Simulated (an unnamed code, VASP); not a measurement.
# SiC (Moissanite 3C) in two plane-wave programs, part 2 of 3

Wanted: the spread between two codes on one cell, functional and k mesh. The structure shown comes from an earlier run, which isn't shown and may have moved the atoms alone.

VASP 6.6.1 and the unnamed code.

So far: Set-up; the unnamed code: elastic constants, LDA, pair 1.

## 3. VASP: elastic constants, LDA, pair 1

Level of this step: LDA; plane waves and PAW (Si, C) (VASP).

The same cell, functional (in two slightly different forms), mesh and smearing now go to VASP, with its own data sets.

Lines of VASP's logs that name or quote its potential files are left out.

Contents of INCAR:

```
SYSTEM = SiC
PREC = Accurate
ENCUT = 600
EDIFF = 1E-08
NELM = 120
ISMEAR = 0
SIGMA = 0.02
LREAL = .FALSE.
ALGO = Normal
GGA = CA
NBANDS = 10
LORBIT = 11
LWAVE = .FALSE.
LCHARG = .FALSE.
ISIF = 3
IBRION = 6
NFREE = 2
POTIM = 0.015
NSW = 1
LASPH = .TRUE.
GGA_COMPAT = .FALSE.
EFERMI = MIDGAP
```

Contents of POSCAR:

```
SiC
1.0
    0.0000000000      2.3368428117      2.3368428117
    2.3368428117      0.0000000000      2.3368428117
    2.3368428117      2.3368428117      0.0000000000
Si C
1 1
Direct
    0.0000000000      0.0000000000      0.0000000000
    0.2500000000      0.2500000000      0.2500000000
```

Contents of KPOINTS:

```
Automatic mesh
0
Gamma
1 1 1
0 0 0
```

Potentials, in the order of the species: Si and C (LDA family, release 64).

The run is started by

```
$ mpirun -np 2 vasp_std
```

Some long numbers in the logs are rounded to 6 decimals here.

The program printed:

```text
[banner, memory and clock lines left out]
running    2 mpi-ranks, on    1 nodes
 distrk:  each k-point on    2 cores,    1 groups
 distr:  one band on    1 cores,    2 groups

 POSCAR found type information on POSCAR SiC
 POSCAR found :  2 types and       2 ions
 LDA part: xc-table for (Slater(with rela. corr.)+CA(PZ))
 , standard interpolation
 POSCAR, INCAR and KPOINTS ok, starting setup
 FFT: planning ... GRIDC
 FFT: planning ... GRID_SOFT
 FFT: planning ... GRID
 WAVECAR not read
 entering main loop
       N       E                     dE             d eps       ncg     rms          rms(c)
DAV:   1     0.379528055864E+02    0.37953E+02   -0.38098E+03    20   0.663E+02
DAV:   2    -0.399721164884E+01   -0.41950E+02   -0.39578E+02    28   0.127E+02
DAV:   3    -0.541835857206E+01   -0.14211E+01   -0.14175E+01    24   0.263E+01
[... 9 lines left out ...]
DAV:  13     0.136020967024E+01    0.40350E-06   -0.32738E-06    20   0.599E-03    0.133E-03
DAV:  14     0.136020968958E+01    0.19346E-07   -0.19225E-07    24   0.228E-03    0.133E-03
DAV:  15     0.136020969129E+01    0.17124E-08   -0.28102E-09    16   0.399E-04
   1 F= 0.13602097E+01 E0= 0.13602097E+01  d E =0.000000E+00
[... from here on, the cycles between the ionic steps are left out ...]
   2 F= 0.13634746E+01 E0= 0.13634746E+01  d E =0.000000E+00
   3 F= 0.13659290E+01 E0= 0.13659290E+01  d E =0.000000E+00
   8 F= 0.13588453E+01 E0= 0.13588453E+01  d E =0.000000E+00
   9 F= 0.13588452E+01 E0= 0.13588452E+01  d E =0.000000E+00
  10 F= 0.13588453E+01 E0= 0.13588453E+01  d E =0.000000E+00
  11 F= 0.13588452E+01 E0= 0.13588452E+01  d E =0.000000E+00
  12 F= 0.13588453E+01 E0= 0.13588453E+01  d E =0.000000E+00
  13 F= 0.13588452E+01 E0= 0.13588452E+01  d E =0.000000E+00
  14 F= 0.13609831E+01 E0= 0.13609831E+01  d E =0.000000E+00
  15 F= 0.13609831E+01 E0= 0.13609831E+01  d E =0.000000E+00
  16 F= 0.13609826E+01 E0= 0.13609826E+01  d E =0.000000E+00
 Finite differences progress:
  Degree of freedom:   8/  8
  Displacement:        1/  2
  Total:              15/ 16
 bond charge predicted
       N       E                     dE             d eps       ncg     rms          rms(c)
DAV:   1     0.133869032427E+01   -0.22292E-01   -0.30553E+00    22   0.120E+01    0.901E-01
DAV:   2     0.136036037551E+01    0.21670E-01   -0.10730E-01    20   0.139E+00    0.229E-01
DAV:   3     0.136092536191E+01    0.56499E-03   -0.36195E-03    24   0.325E-01    0.116E-01
DAV:   4     0.136098089480E+01    0.55533E-04   -0.32959E-04    20   0.104E-01    0.171E-02
DAV:   5     0.136098310179E+01    0.22070E-05   -0.28521E-05    24   0.248E-02    0.671E-03
DAV:   6     0.136098263640E+01   -0.46538E-06   -0.94898E-07    20   0.614E-03    0.259E-03
DAV:   7     0.136098256738E+01   -0.69026E-07   -0.74918E-08    24   0.155E-03    0.400E-04
DAV:   8     0.136098256804E+01    0.65916E-09   -0.95030E-09    14   0.478E-04
  17 F= 0.13609826E+01 E0= 0.13609826E+01  d E =0.000000E+00
 Finite differences progress:
  Degree of freedom:   8/  8
  Displacement:        2/  2
  Total:              16/ 16
```

Hardware: 2 MPI ranks of Intel Xeon 6975P-C (Granite Rapids), shared host.

From OUTCAR (step 3):

```text
ion  position               nearest neighbor table
   1  0.000  0.000  0.000-   2 2.02   2 2.02   2 2.02   2 2.02
   2  0.250  0.250  0.250-   1 2.02   1 2.02   1 2.02   1 2.02

  LATTYP: Found a face centered cubic cell.
[... 27 lines left out ...]
  band No.  band energies     occupation
      1      -6.9450      2.00000
      2       7.8133      2.00000
      3       7.8821      2.00000
      4       7.9493      2.00000
      5      11.4121      0.00000
      6      11.7723      0.00000
      7      11.8184      0.00000
      8      11.8660      0.00000
      9      18.7923      0.00000
    ...

  Total        0.0783421      0.0697712      0.0697712      0.0000000     -0.1804603      0.0000000
  in kB        4.9179851      4.3799440      4.3799440      0.0000000    -11.3285356      0.0000000
  external PRESSURE =       4.5592910 kB  Pullay stress =       0.0000000 kB

  energy-cutoff  :      600.00
  volume of cell :       25.52
      direct lattice vectors                 reciprocal lattice vectors
     0.000000000  2.336842812  2.336842812    -0.213963899  0.213963899  0.213963899
     2.336842812  0.000000000  2.336842812     0.213963899 -0.213963899  0.213963899
     2.336842812  2.336842812  0.000000000     0.213963899  0.213963899 -0.213963899

 POSITION                                       TOTAL-FORCE (eV/Angst)
 -----------------------------------------------------------------------------------
      0.00000      0.00000      0.00000        -0.102902      0.000000      0.000000
      1.15342      1.16842      1.16842         0.102902      0.000000      0.000000
 -----------------------------------------------------------------------------------
    total drift:                               -0.000056      0.000000      0.000000

  FREE ENERGIE OF THE ION-ELECTRON SYSTEM (eV)
  ---------------------------------------------------
  free  energy   TOTEN  =         1.3609825680 eV

  energy  without entropy=        1.3609825680  energy(sigma->0) =        1.36098257

  SYMMETRIZED ELASTIC MODULI (kBar)
 Direction    XX          YY          ZZ          XY          YZ          ZX
 --------------------------------------------------------------------------------
 XX        2503.0330    431.3748    431.3748     -0.0000     -0.0000     -0.0000
 YY         431.3748   2503.0330    431.3748      0.0000     -0.0000      0.0000
 ZZ         431.3748    431.3748   2503.0330     -0.0000     -0.0000      0.0000
 XY          -0.0000      0.0000     -0.0000   -759.4297      0.0000     -0.0000
 YZ          -0.0000     -0.0000     -0.0000      0.0000   -759.4297     -0.0000
 ZX          -0.0000      0.0000      0.0000     -0.0000     -0.0000   -759.4297
 --------------------------------------------------------------------------------

 Eigenvectors and eigenvalues of the dynamical matrix
 ----------------------------------------------------

   1 f  =   14.118358 THz    88.708262 2PiTHz  470.937746 cm-1    58.388813 meV
             X         Y         Z           dx          dy          dz
      0.000000  0.000000  0.000000    -0.547401    0.000000    0.000000
      1.168421  1.168421  1.168421     0.836871    0.000000    0.000000

   2 f  =   14.118358 THz    88.708262 2PiTHz  470.937746 cm-1    58.388813 meV
             X         Y         Z           dx          dy          dz
      0.000000  0.000000  0.000000     0.000000    0.000000   -0.547401
      1.168421  1.168421  1.168421     0.000000    0.000000    0.836871

   3 f  =   14.118358 THz    88.708262 2PiTHz  470.937746 cm-1    58.388813 meV
             X         Y         Z           dx          dy          dz
      0.000000  0.000000  0.000000     0.000000    0.547401    0.000000
      1.168421  1.168421  1.168421     0.000000   -0.836871    0.000000

   4 f/i=    0.001407 THz     0.008839 2PiTHz    0.046923 cm-1     0.005818 meV
             X         Y         Z           dx          dy          dz
      0.000000  0.000000  0.000000     0.000000    0.610176   -0.572746
      1.168421  1.168421  1.168421     0.000000    0.399119   -0.374635

   5 f/i=    0.001407 THz     0.008839 2PiTHz    0.046923 cm-1     0.005818 meV
             X         Y         Z           dx          dy          dz
      0.000000  0.000000  0.000000     0.000000   -0.572746   -0.610176
      1.168421  1.168421  1.168421     0.000000   -0.374635   -0.399119

   6 f/i=    0.001407 THz     0.008839 2PiTHz    0.046923 cm-1     0.005818 meV
             X         Y         Z           dx          dy          dz
      0.000000  0.000000  0.000000    -0.836871    0.000000    0.000000
      1.168421  1.168421  1.168421    -0.547401    0.000000    0.000000

 ELASTIC MODULI CONTR FROM IONIC RELAXATION (kBar)
 Direction    XX          YY          ZZ          XY          YZ          ZX
 --------------------------------------------------------------------------------
 XX          -0.0000     -0.0000     -0.0000      0.0000     -0.0000     -0.0000
 YY          -0.0000     -0.0000     -0.0000      0.0000      0.0000     -0.0000
 ZZ          -0.0000     -0.0000     -0.0000     -0.0000      0.0000     -0.0000
 XY           0.0000      0.0000     -0.0000  -1323.4442     -0.0000     -0.0000
 YZ          -0.0000      0.0000      0.0000     -0.0000  -1323.4442     -0.0000
 ZX          -0.0000     -0.0000     -0.0000     -0.0000     -0.0000  -1323.4442
 --------------------------------------------------------------------------------

 TOTAL ELASTIC MODULI (kBar)
 Direction    XX          YY          ZZ          XY          YZ          ZX
 --------------------------------------------------------------------------------
 XX        2503.0330    431.3748    431.3748      0.0000     -0.0000     -0.0000
 YY         431.3748   2503.0330    431.3748      0.0000      0.0000     -0.0000
 ZZ         431.3748    431.3748   2503.0330     -0.0000      0.0000     -0.0000
 XY           0.0000      0.0000     -0.0000  -2082.8740     -0.0000     -0.0000
 YZ          -0.0000      0.0000      0.0000     -0.0000  -2082.8740     -0.0000
 ZX          -0.0000     -0.0000     -0.0000     -0.0000     -0.0000  -2082.8740
 --------------------------------------------------------------------------------

 total charge
# of ion       s       p       d       tot
------------------------------------------
    1        0.498   0.589   0.000   1.087
    2        0.367   2.227   0.000   2.594
--------------------------------------------------
tot          0.865   2.815   0.000   3.680
```

CONTCAR:

```
SiC
   1.00000000000000
     0.0000000000000000    2.3368428117000000    2.3368428117000000
     2.3368428117000000    0.0000000000000000    2.3368428117000000
     2.3368428117000000    2.3368428117000000    0.0000000000000000
  Si              C
     1     1
Direct
     0.0000000000000000    0.0000000000000000    0.0000000000000000
     0.2532094584892272    0.2467905415107729    0.2467905415107728
```

The last energy, forces, stress and levels in OUTCAR belong to the last displaced cell, not to the cell of POSCAR.

Levels, forces or a CONTCAR printed for this step are those of its last displaced cell, not of the structure at rest.

## 4. Comparison

Known differences besides the potentials themselves: the two LDA forms differ slightly; the cutoff is 420 eV in the unnamed code and 600 eV in VASP; VASP's log shows a relativistic correction to its local exchange, the unnamed code's none; VASP takes each elastic constant from one size of strain, the unnamed code from those that its log lists. Total energies have different zeros and are not compared.

Both answers:

```
 quantity  unnamed   VASP  difference
C11 (GPa)   250.9   250.3     +0.24 %
C22 (GPa)   250.9   250.3     +0.24 %
C33 (GPa)   250.9   250.3     +0.24 %
C12 (GPa)    44.0    43.1     +1.92 %
C13 (GPa)    44.0    43.1     +1.92 %
C23 (GPa)    44.0    43.1     +1.92 %
C44 (GPa)  -228.0  -208.3     +9.46 %
C55 (GPa)  -228.0  -208.3     +9.46 %
C66 (GPa)  -228.0  -208.3     +9.46 %
```

## 5. The unnamed code: elastic constants, LDA, pair 2

Elastic constants are differences of stresses under small strains, so they test the stress and the mesh. The cell compared in this pair holds 21.06 Å³, against 25.52 Å³ for the pair before.

The structure shown comes from an earlier run, which isn't shown and may have moved the atoms alone.

Contents of input.yaml:

```yaml
crystal:
  lattice:
    - [0.0, 2.1917669445, 2.1917669445]
    - [2.1917669445, 0.0, 2.1917669445]
    - [2.1917669445, 2.1917669445, 0.0]
  atoms:
    - { symbol: Si, position: [0.0, 0.0, 0.0] }
    - { symbol: C, position: [0.25, 0.25, 0.25] }
kpoints:
  mp_grid: { grid: [2, 2, 2] }
hamiltonian:
  xc: lda
scf:
  occupations: { method: gaussian, width: 0.02 }
output:
  forces: true
  stress: true
  eigenvalues: true
elastic:
  mode: relaxed_ion
  stencil: two_point
```

The run is started by

```
$ dft run input.yaml --threads 4 --pin off --max-ram 8192MiB --backend cpu --events-out ev --progress --plain --runs-dir out
```

The program printed:

```text
[...]
Crystal: 2 atoms, lattice volume = 21.058 Å³
Basis set: ecut = 420 eV, 411 PW (Γ)
Bands: 8, of which v1, the nominal top of the filled ones, is band 4 counted from 1 (3 counted from 0)
Symmetry: 24 space group operations
[...]
k-points: 3 of 8
[...]
2.000e-3       0.8477        -849.6884760       5     551    412   relax 0 steps, max|allowed force component| 3.33e-16 eV/Å
[...]
δ    σ_23 (GPa)             F (eV)   n_scf  n_hpsi   n_pw
    -2.000e-3      -0.5302        -849.6886285       2     511    412   relax 3 steps, max|allowed force component| 7.84e-8 eV/Å
     2.000e-3       0.5302        -849.6886285       2     513    412   relax 2 steps, max|allowed force component| 2.27e-8 eV/Å
[key lines of the parts left out:]
SCF converged after 9 iterations
Free energy (F): -849.688699 eV
Fermi energy:    9.980555 eV
P = ⅓ Tr σ = 0.0012 GPa (0.012 kbar)
```

The job ended after 1.6 s (4 threads of Arm Neoverse N1, shared host; peak memory 0.26 GiB).

## 6. VASP: elastic constants, LDA, pair 2

The same cell, functional (in two slightly different forms), mesh and smearing now go to VASP, with its own data sets.

Changes to INCAR since step 3:

```diff
@@ -22 +22,2 @@
 EFERMI = MIDGAP
+KPAR = 2
```

Contents of POSCAR:

```
SiC
1.0
    0.0000000000      2.1917669445      2.1917669445
    2.1917669445      0.0000000000      2.1917669445
    2.1917669445      2.1917669445      0.0000000000
Si C
1 1
Direct
    0.0000000000      0.0000000000      0.0000000000
    0.2500000000      0.2500000000      0.2500000000
```

Contents of KPOINTS:

```
Automatic mesh
0
Gamma
2 2 2
0 0 0
```

The run is started by

```
$ mpirun -np 2 vasp_std
```

The program printed:

```text
[banner, memory and clock lines left out]
running    2 mpi-ranks, on    1 nodes
[...]
LDA part: xc-table for (Slater(with rela. corr.)+CA(PZ))
 , standard interpolation
 POSCAR, INCAR and KPOINTS ok, starting setup
[...]
entering main loop
       N       E                     dE             d eps       ncg     rms          rms(c)
DAV:   1     0.123143082889E+02    0.12314E+02   -0.43736E+03    60   0.778E+02
DAV:   2    -0.160688602030E+02   -0.28383E+02   -0.25347E+02    80   0.123E+02
DAV:   3    -0.170444913348E+02   -0.97563E+00   -0.97459E+00    80   0.206E+01
DAV:   4    -0.170488886566E+02   -0.43973E-02   -0.43966E-02    88   0.165E+00
[...]
DAV:  11    -0.141323096133E+02   -0.25422E-05   -0.79006E-06    68   0.186E-02    0.124E-02
DAV:  12    -0.141323090353E+02    0.57801E-06   -0.15812E-06    68   0.625E-03    0.992E-04
DAV:  13    -0.141323090404E+02   -0.50404E-08   -0.17787E-08    70   0.992E-04
   1 F= -.14132309E+02 E0= -.14132309E+02  d E =0.000000E+00
[... from here on, the cycles between the ionic steps are left out ...]
   2 F= -.14126589E+02 E0= -.14126589E+02  d E =-.115563-154
   3 F= -.14125495E+02 E0= -.14125495E+02  d E =-.115403-112
   8 F= -.14128300E+02 E0= -.14128300E+02  d E =-.669622-159
   9 F= -.14128300E+02 E0= -.14128300E+02  d E =-.690333-159
  10 F= -.14128300E+02 E0= -.14128300E+02  d E =-.686114-159
  11 F= -.14128300E+02 E0= -.14128300E+02  d E =-.679271-159
  12 F= -.14128300E+02 E0= -.14128300E+02  d E =-.687152-159
  13 F= -.14128300E+02 E0= -.14128300E+02  d E =-.691578-159
  14 F= -.14130195E+02 E0= -.14130195E+02  d E =-.277689-152
  15 F= -.14130195E+02 E0= -.14130195E+02  d E =-.278332-152
  16 F= -.14130195E+02 E0= -.14130195E+02  d E =-.277311-152
  17 F= -.14130195E+02 E0= -.14130195E+02  d E =-.279201-152
 Finite differences progress:
  Degree of freedom:   8/  8
  Displacement:        2/  2
  Total:              16/ 16
```

OUTCAR, selected parts (step 6):

```text
  Total        0.0351638      0.0381287      0.0381287      0.0000000      0.0537127      0.0000000
  in kB        2.6754317      2.9010150      2.9010150      0.0000000      4.0867185      0.0000000
  external PRESSURE =       2.8258205 kB  Pullay stress =       0.0000000 kB

 POSITION                                       TOTAL-FORCE (eV/Angst)
 -----------------------------------------------------------------------------------
      0.00000      0.00000      0.00000        -0.281869     -0.000000     -0.000000
      1.08088      1.09588      1.09588         0.281869      0.000000      0.000000
 -----------------------------------------------------------------------------------
    total drift:                                0.000076      0.000000      0.000000

  FREE ENERGIE OF THE ION-ELECTRON SYSTEM (eV)
  ---------------------------------------------------
  free  energy   TOTEN  =       -14.1301949360 eV

  energy  without entropy=      -14.1301949360  energy(sigma->0) =      -14.13019494

[... 3 further parts left out ...]
[key lines of the parts left out:]
E-fermi :   8.8463
```

Levels, forces or a CONTCAR printed for this step are those of its last displaced cell, not of the structure at rest.

## 7. Side by side

Compared:

```
 quantity  unnamed  VASP  difference
C11 (GPa)   425.0  423.5     +0.34 %
C22 (GPa)   425.0  423.5     +0.34 %
C33 (GPa)   425.0  423.5     +0.34 %
C12 (GPa)   110.0  109.0     +0.92 %
C13 (GPa)   110.0  109.0     +0.92 %
C23 (GPa)   110.0  109.0     +0.92 %
C44 (GPa)   265.1  266.1     -0.36 %
C55 (GPa)   265.1  266.1     -0.36 %
C66 (GPa)   265.1  266.1     -0.36 %
```

## Going back: too coarse a k mesh for elastic constants

The elastic constants of VASP's elastic run in step 3 come from the Γ point alone. They are small differences of stresses, which magnify any error of sampling. VASP doesn't warn of that. The tensor has a negative eigenvalue, which would make the crystal mechanically unstable.

Below, "first run" is VASP's elastic run in step 3. The reruns have denser meshes. The cell needs mending first: a single point on an 18×18×18 mesh shows a stress of up to 33.2 GPa on it. It is relaxed there (ISIF = 3; 2 runs), which takes its volume from 12.76 to 10.15 Å³ an atom, and the series runs on that cell. The relaxation frees the cell's shape and the atoms too, within their symmetry. So the new constants are those of the relaxed structure (space group No. 216), which lies 0.325 eV an atom below the first run's on that mesh, and needn't be the material's lowest.

The rerun's KPOINTS:

```
Automatic mesh
0
Gamma
12 12 12
0 0 0
```

The runs side by side:

| run | k mesh | volume (Å³/atom) | C11 (GPa) | C12 (GPa) | C44 (GPa) |
| --- | --- | --- | --- | --- | --- |
| first run | 1×1×1 | 12.76 | 250.3 | 43.1 | -208.3 |
| the same again | 1×1×1 | 12.76 | 250.3 | 43.1 | -208.3 |
| test | 10×10×10 | 10.15 | 402.0 | 141.8 | 252.8 |
| rerun | 12×12×12 | 10.15 | 402.0 | 141.8 | 252.8 |

The last two rows agree within 0.1 GPa, so the tabulated values have converged to about that. The first run was on 2 MPI ranks of Intel Xeon 6975P-C (Granite Rapids), shared host. The later ones used another build of VASP 6.6.1, on AMD EPYC (Zen 3 and Zen 4) in virtual machines on shared hosts.

C11 goes from 250.3 to 402.0 GPa (+60.6 %), C12 goes from 43.1 to 141.8 GPa and C44 goes from -208.3 to 252.8 GPa. The rerun's tensor is that of a stable crystal, so the instability came from the set-up. The first constants, modes and cell are no properties of SiC. The unnamed code's run of that pair had the same setting and wasn't repeated, so the pair only shows how the two programs differ on such a set-up.

## Going back: too coarse a k mesh for elastic constants

The elastic constants of VASP's elastic run in step 6 come from a 2×2×2 mesh. They are small differences of stresses, which magnify any error of sampling. VASP doesn't warn of that.

Below, "first run" is VASP's elastic run in step 6. The reruns have denser meshes. The cell needs mending first: a single point on an 18×18×18 mesh shows a stress of up to 7.8 GPa on it. It is relaxed there (ISIF = 3; 2 runs), which takes its volume from 10.53 to 10.15 Å³ an atom, and the series runs on that cell. The relaxation frees the cell's shape and the atoms too, within their symmetry. So the new constants are those of the relaxed structure (space group No. 216), which lies 0.009 eV an atom below the first run's on that mesh, and needn't be the material's lowest.

The runs side by side:

| run | k mesh | volume (Å³/atom) | C11 (GPa) | C12 (GPa) | C44 (GPa) |
| --- | --- | --- | --- | --- | --- |
| first run | 2×2×2 | 10.53 | 423.5 | 109.0 | 266.1 |
| the same again | 2×2×2 | 10.53 | 423.5 | 109.0 | 266.1 |
| test | 10×10×10 | 10.15 | 401.9 | 141.8 | 252.7 |
| rerun | 12×12×12 | 10.15 | 401.9 | 141.7 | 252.7 |

The last two rows agree within 0.1 GPa, so the tabulated values have converged to about that. The first run was on 2 MPI ranks of Intel Xeon 6975P-C (Granite Rapids), shared host. The later ones used another build of VASP 6.6.1, on AMD EPYC (Zen 3 and Zen 4) in virtual machines on shared hosts.

C11 goes from 423.5 to 401.9 GPa (-5.1 %), C12 goes from 109.0 to 141.7 GPa (+30.0 %) and C44 goes from 266.1 to 252.7 GPa (-5.0 %). The first constants, modes and cell are no properties of SiC. The unnamed code's run of that pair had the same setting and wasn't repeated, so the pair only shows how the two programs differ on such a set-up.

(Part 2 of 3 ends here.)

[Lines on the potential files, build, host, timing and source positions are cut from VASP's logs without a mark.]

[Logs are printed without paths, hosts, clocks, repeated set-up lines and the standing remarks that a program may print on its own settings, such as how far it seeks lower states.]

[Hosts, paths, dates, database ids (printed as entryN), source tags and the programs' standing remarks are cut or masked in the printed files.]

[VASP runs that did not converge can be left out without a line of their own.]
